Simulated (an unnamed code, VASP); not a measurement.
# PtS2: VASP beside the unnamed code, part 2 of 2

Wanted: the spread between two codes on one cell, functional and k mesh. The cell is taken from a series of runs on this material, whose earlier steps may have relaxed, scaled, displaced or heated it; both programs get it as it stands.

VASP 6.6.1 and the unnamed code.

So far: The structure; VASP: zone-centre phonons, PBE.

### Step 3. The unnamed code: zone-centre phonons, PBE

Level of this step: the unnamed code beside VASP: Kohn-Sham DFT, plane waves, PBE (unnamed code).

The unnamed code runs on its PAW soft_1 files.

The same cell, functional, mesh and smearing now go to the unnamed code, which takes its cutoff from its data sets.

Input file input.yaml:

```yaml
crystal:
  lattice:
    - [3.4155340935, 0.0, 0.0]
    - [-1.7077670468, 2.9579392925, 0.0]
    - [0.0, 0.0, 30.0]
  atoms:
    - { symbol: Pt, position: [0.3333333333, 0.6666666667, 0.3333333333] }
    - { symbol: S, position: [0.6666666667, 0.3333333333, 0.381060102] }
    - { symbol: S, position: [0.6666666667, 0.3333333333, 0.2856065646] }
  periodic: [true, true, false]
kpoints:
  mp_grid: { grid: [15, 15, 1] }
hamiltonian:
  xc: pbe
  pseudopotentials: { kind: paw, paw: { folder: soft_1 } }
scf:
  occupations: { method: methfessel_paxton, width: 0.2 }
output:
  eigenvalues: true
phonons:
  method: dfpt
```

Launch:

```console
$ dft run input.yaml --threads 4 --pin off --max-ram 16384MiB --backend cpu --events-out ev --progress --plain --runs-dir out
```

Numbers of over 12 decimals in the logs are rounded to 6 here.

Output:

```text
Engine: dft, aarch64-unknown-linux-gnu
Pseudopotentials: kind: paw
Pseudopotential: Pt, paw, valence charge 18, recommended cutoff 420 eV (normal), soft_1/Pt.paw
Pseudopotential: S, paw, valence charge 6, recommended cutoff 420 eV (normal), soft_1/S.paw
Functional definition: PBE
  parameter kappa = 0.804
  parameter beta = 0.066725
  exchange = pbe_x(kappa = kappa, mu = beta*pi^2/3)
  correlation = pbe_c(beta = beta)
Crystal: 3 atoms, lattice volume = 303.088 Å³
Basis set: ecut = 420 eV, 5909 PW (Γ), exchange–correlation on 48×48×432 points (8 copies of the dense FFT grid, shifted against one another)
Bands: 19, of which v1, the nominal top of the filled ones, is band 15 counted from 1 (14 counted from 0)
Symmetry: 12 space group operations
k-points: 64 of 225 (irreducible under 2 space group operations, time reversal used)
Non-local potential: Pt, projectors of the file, l = 0: 3, l = 1: 2, l = 2: 2, l = 3: 1
Non-local potential: S, projectors of the file, l = 0: 2, l = 1: 2, l = 2: 1
PAW form: soft (Blöchl's): semilocal exchange-correlation on the pseudo side does not see the compensation charge
PAW one-centre angular grid: Pt, 590 points (default); XC on 64 Gauss nodes
PAW one-centre angular grid: S, 110 points (default); XC on 64 Gauss nodes
Initial density: superposition of atomic densities (neutral atoms: chi_scale 0, normalization atom)
Initial wavefunctions: pseudopotential atomic-orbital guess
Functional: x = pbe(κ = 0.804, μ = 0.219515), c = pbe(β = 0.066725)
SCF iter   1: F=—  HF=-14329.162018 eV  |F-HF|=—  |Δ(HF+E_count)|=         —  Δρ=3.91e-2  dr2=6.21e0  ethr=3.10e-3  ⟨swp⟩=15.0  Hψ=11673  notcnv=0
preconditioner: auto → LDOS  [metal: Δε(μ)=0.023 eV  Ē_g=8.644 eV  σ=0.200 eV  W_gap=0.10  n_scr=16 (ndim 8)  ℏωp=10.0 eV  f_vac=0.774  D(μ)=3.19/eV (n_scr^D=12)  β→1.0]
SCF iter   2: F=—  HF=-14328.341436 eV  |F-HF|=—  |Δ(HF+E_count)|=   8.21e-1  S|Δr|=    0.00e0  Δρ=1.34e-2  dr2=9.73e-1  ethr=3.10e-3  ⟨swp⟩=3.2  Hψ=3431  notcnv=0
SCF iter   3: F=—  HF=-14328.206572 eV  |F-HF|=—  |Δ(HF+E_count)|=   1.35e-1  S|Δr|=    0.00e0  Δρ=8.63e-3  dr2=3.07e-1  ethr=3.10e-3  ⟨swp⟩=4.2  Hψ=3487  notcnv=0
SCF iter   4: F=—  HF=-14328.133652 eV  |F-HF|=—  |Δ(HF+E_count)|=   7.29e-2  S|Δr|=    0.00e0  Δρ=1.60e-3  dr2=2.12e-2  ethr=1.02e-3  ⟨swp⟩=3.1  Hψ=3107  notcnv=0
SCF iter   5: F=—  HF=-14328.129538 eV  |F-HF|=—  |Δ(HF+E_count)|=   4.11e-3  S|Δr|=    0.00e0  Δρ=3.95e-4  dr2=2.38e-4  ethr=7.07e-5  ⟨swp⟩=3.6  Hψ=2890  notcnv=0
SCF iter   6: F=—  HF=-14328.129746 eV  |F-HF|=—  |Δ(HF+E_count)|=   2.08e-4  S|Δr|=    0.00e0  Δρ=5.83e-5  dr2=1.14e-5  ethr=7.94e-7  ⟨swp⟩=3.6  Hψ=3004  notcnv=0
SCF iter   7: F=—  HF=-14328.129754 eV  |F-HF|=—  |Δ(HF+E_count)|=   8.13e-6  S|Δr|=    0.00e0  Δρ=1.53e-5  dr2=9.41e-7  ethr=3.78e-8  ⟨swp⟩=3.5  Hψ=2832  notcnv=0
SCF iter   8: F=—  HF=-14328.129755 eV  |F-HF|=—  |Δ(HF+E_count)|=   1.29e-6  S|Δr|=    0.00e0  Δρ=4.39e-6  dr2=4.24e-8  ethr=3.14e-9  ⟨swp⟩=3.3  Hψ=2663  notcnv=0
SCF iter   9: F=—  HF=-14328.129755 eV  |F-HF|=—  |Δ(HF+E_count)|=   6.15e-8  S|Δr|=    0.00e0  Δρ=5.63e-7  dr2=9.41e-10  ethr=1.41e-10  ⟨swp⟩=4.0  Hψ=3253  notcnv=0
SCF iter  10: F=—  HF=-14328.129755 eV  |F-HF|=—  |Δ(HF+E_count)|=   2.14e-9  S|Δr|=    0.00e0  Δρ=1.29e-7  dr2=3.83e-11  ethr=3.14e-12  ⟨swp⟩=3.7  Hψ=3188  notcnv=0
SCF iter  11: F=-14328.129755 eV  HF=-14328.129755 eV  |F-HF|=5.46e-12  |Δ(HF+E_count)|=  7.09e-10  S|Δr|=    0.00e0  Δρ=2.50e-8  dr2=3.14e-12  ethr=1.00e-12  ⟨swp⟩=18.8  Hψ=11480  notcnv=0
SCF 1 converged in 11 iterations: F = -14328.129755 eV  dr2 = 3.14e-12
  greatest PAW one-centre occupation: 1.000 electrons in one spin orbital (limit 2), on the Pt atom at site 0 (counted from 0), in its partial waves of l = 0
DFPT response loops at Γ: preconditioner auto → none (partly filled bands, converged f_vac=0.776); β = 0.50; Broyden in place of MSR1
SCF converged after 11 iterations
Stability not checked: this state was not tested for a lower state beside it, because cold or Methfessel-Paxton smearing, or corrected tetrahedra, fill the levels in a way that the test cannot read (fill_not_monotonic; see scf.lower_state_search)
Free energy (F): -14328.129755 eV
Harris-Foulkes:  -14328.129755 eV  (|F-HF|=5.46e-12)
Internal energy: -14328.129970 eV  (E = F + TS)
E sigma→0 (E₀):  -14328.129809 eV
Entropy (-TS):   0.000215 eV (0.072 meV/atom)
Fermi energy:    -5.215811 eV
Step filling:    the computed levels leave a gap of 0.0000 eV = 0.0 smearing widths at the electron count; against every level under it full and every level over it empty, smearing changes F+E_penalty+E_count by +1.308 meV and its σ→0 estimate by +1.254 meV
--- Per-component energies (eV) ---
  E_band       = -799.777008
  E_kinetic    = 803.880607
  E_local      = -53284.431098  (includes V_loc(G=0)·N_el)
  E_nonlocal   = 273.201993
  E_hartree    = 26088.868471
  E_xc         = -407.587353
  E_vxc        = -433.439991  (∫ρ·V_xc dr)
  E_paw        = -10700.742078  (= ΣΔE_a)
  E_vpaw       = -336.726863  (= ΣTr[D̂ρ^β])
  E_aug_tail   = 0.001132  (compensation charges beyond the density's cutoff)
  E_ewald      = 22898.678356
  E_smearing   = 0.000215  (= −TS)
  E_closure    = 0.000000  (closes the sum)
  Σ components = -14328.129755   (vs F -14328.129755, Δ=0.00e0)
--- Band table (eV; the first three rows and the last of 64) ---
  k-point 0: bands = [... 11 lower, -7.7289, -7.1175, -4.8316, -4.8316, -4.4738, -4.4738, -1.8994, -0.4074]
  k-point 1: bands = [... 11 lower, -7.7863, -7.0525, -4.9778, -4.7735, -4.6597, -4.5689, -1.6372, -0.3295]
  k-point 2: bands = [... 11 lower, -7.9629, -6.9391, -5.2658, -5.0559, -4.8295, -4.6179, -1.0457, -0.1002]
  k-point 63: bands = [... 11 lower, -8.8048, -7.9128, -7.2532, -5.9200, -4.8909, -3.8601, -0.4432, 1.5459]
--- Phonons (Γ-DFPT): 4 representative perturbations + reference, on 64 of 225 k-points (Σ response iterations 22) ---
  k mesh reduced under 2 symmetry operations, with k and −k counted as one. Each operation leaves every solved perturbation unchanged. A smaller set is not used because it would not reduce the number of displacements times k-points to solve
  ASR residual: 7.332e-5 → 0.000e0 eV/Å²; symmetrization residual: 1.289e-5 eV/Å²
  ASR residual per site (eV/Å²): 7.33e-5 1.74e-5 1.74e-5
  Γ frequencies (cm⁻¹): 0.00 0.00 0.00 43.31 43.31 103.80 129.13 129.13 314.29
  non-analytic LO–TO correction: not included (Born effective charges unavailable; polar crystals: no LO–TO splitting at Γ)
```

Run time: 62 s. Hardware: 4 threads of Arm Neoverse V1, shared host; peak memory 1.5 GiB.

Reading the cycles: dr2 is the Hartree energy of the density residual (eV), the measure of convergence; HF is the Harris–Foulkes estimate of the energy, which meets the free energy F at convergence.

### Step 4. Differences

Known differences besides the potentials themselves: the unnamed code cuts the interaction across the vacuum, VASP repeats the sheet with a dipole correction (LDIPOL); the data sets hold 30 valence electrons in the unnamed code (on its PAW soft_1 files) and 22 in VASP; the cutoff is 420 eV in the unnamed code and 500 eV in VASP. Total energies have different zeros and are not compared.

Both answers:

| quantity | unnamed code | VASP | difference |
| --- | --- | --- | --- |
| frequency 1 of the sorted lists (cm⁻¹) | 0.0 | -40.9 | +40.9 |

That frequency is where the two lists differ most. Here are all the zone-centre modes by rising frequency (cm⁻¹; imaginary ones negative). Three are rigid translations and should lie at zero:

| program | modes |
| --- | --- |
| unnamed code | 0.0, 0.0, 0.0, 43.3, 43.3, 103.8, 129.1, 129.1, 314.3 |
| VASP | -40.9, -0.1, -0.1, 37.1, 37.1, 129.6, 129.6, 142.0, 313.4 |

Not compared: the zone-centre modes one by one (VASP has an acoustic mode far from zero). Where the cell holds vacuum, a pressure given here is an average over it and none of the material.

### Step 5. Results

* difference in frequency 1 of the sorted lists (zone-centre phonons, PBE): 41 cm⁻¹

What this shows: The difference in frequency 1 of the sorted lists is 41 cm⁻¹ (zone-centre phonons, PBE). The data sets hold unlike numbers of valence electrons (30 in the unnamed code and 22 in VASP), so part of the differences may come from the potentials. What causes the difference of the zone-centre phonons, PBE pair stays open here. VASP runs on this material, other cells and data sets included, that failed, so that no pair exists: zone-centre phonons, PBE (timeout). Such differences can come from data sets, numerical settings and the points named under the comparisons, not from the functional's error against experiment.

### A fault in the set-up: the dipole correction in a response run

The run discussed here is shown in an earlier part, not in this one.

The input of VASP's phonon run of PtS2 at PBE with 101.03 Å³ of cell an atom combines linear response (IBRION = 8) with the dipole correction (LDIPOL). VASP doesn't warn of that, but in this version the combination can spoil the modes that move atoms along the normal. The modes show it: a free slab can be moved in any direction at no cost, so three of them must be zero, yet only two lie within 10 cm⁻¹ of zero.

The rerun leaves the dipole correction out. Changes to INCAR:

```diff
-LDIPOL = .TRUE.
-IDIPOL = 3
-DIPOL = 0.5 0.5 0.333
-LVHAR = .TRUE.
```

VASP rounds the bands to 24 for these ranks. The runs of the test:

| run | LDIPOL |
| --- | --- |
| first run | on |
| rerun | off |
| finite displacements | on |

The modes in cm⁻¹, with imaginary ones negative and each column sorted, so that a row need not be the same vibration throughout:

| no. | first run | rerun | finite displacements | unnamed code, unchanged |
| --- | --- | --- | --- | --- |
| 1 | -40.9 | 0.0 | -1.0 | 0.0 |
| 2 | -0.1 | 0.0 | -1.0 | 0.0 |
| 3 | -0.1 | 0.0 | -0.4 | 0.0 |
| 4 | 37.1 | 37.0 | 38.4 | 43.3 |
| 5 | 37.1 | 37.0 | 38.4 | 43.3 |
| 6 | 129.6 | 101.1 | 103.1 | 103.8 |
| 7 | 129.6 | 129.6 | 129.2 | 129.1 |
| 8 | 142.0 | 129.6 | 129.2 | 129.1 |
| 9 | 313.4 | 313.1 | 313.1 | 314.3 |

Finite displacements (IBRION = 6) are an independent check, and do work with the dipole correction. Row by row, the rerun and that check differ by at most 2.1 cm⁻¹. Differences are taken before rounding. The first run was on 2 MPI ranks of AMD EPYC 7571, shared host. The new runs used another build of VASP 6.6.1, on 16 MPI ranks of AMD EPYC (Zen 4) in a virtual machine, shared host.

Row by row, the first run and the rerun differ most at no. 1 (-40.9 against 0.0 cm⁻¹), no. 6 (129.6 against 101.1 cm⁻¹) and no. 8 (142.0 against 129.6 cm⁻¹). Row by row, the rerun and the unnamed code differ most at no. 4 (37.0 against 43.3 cm⁻¹) and no. 5 (37.0 against 43.3 cm⁻¹). The new values replace the first ones. The other numbers above are still those of the first settings.

[Lines on the potential files, build, host, timing and source positions are cut from VASP's logs without a mark.]

[Logs are printed without paths, hosts, clocks, repeated set-up lines and the standing remarks that a program may print on its own settings, such as how far it seeks lower states.]

[Hosts, paths, dates, database ids (printed as entryN), source tags and the programs' standing remarks are cut or masked in the printed files.]

[VASP runs that did not converge can be left out without a line of their own.]
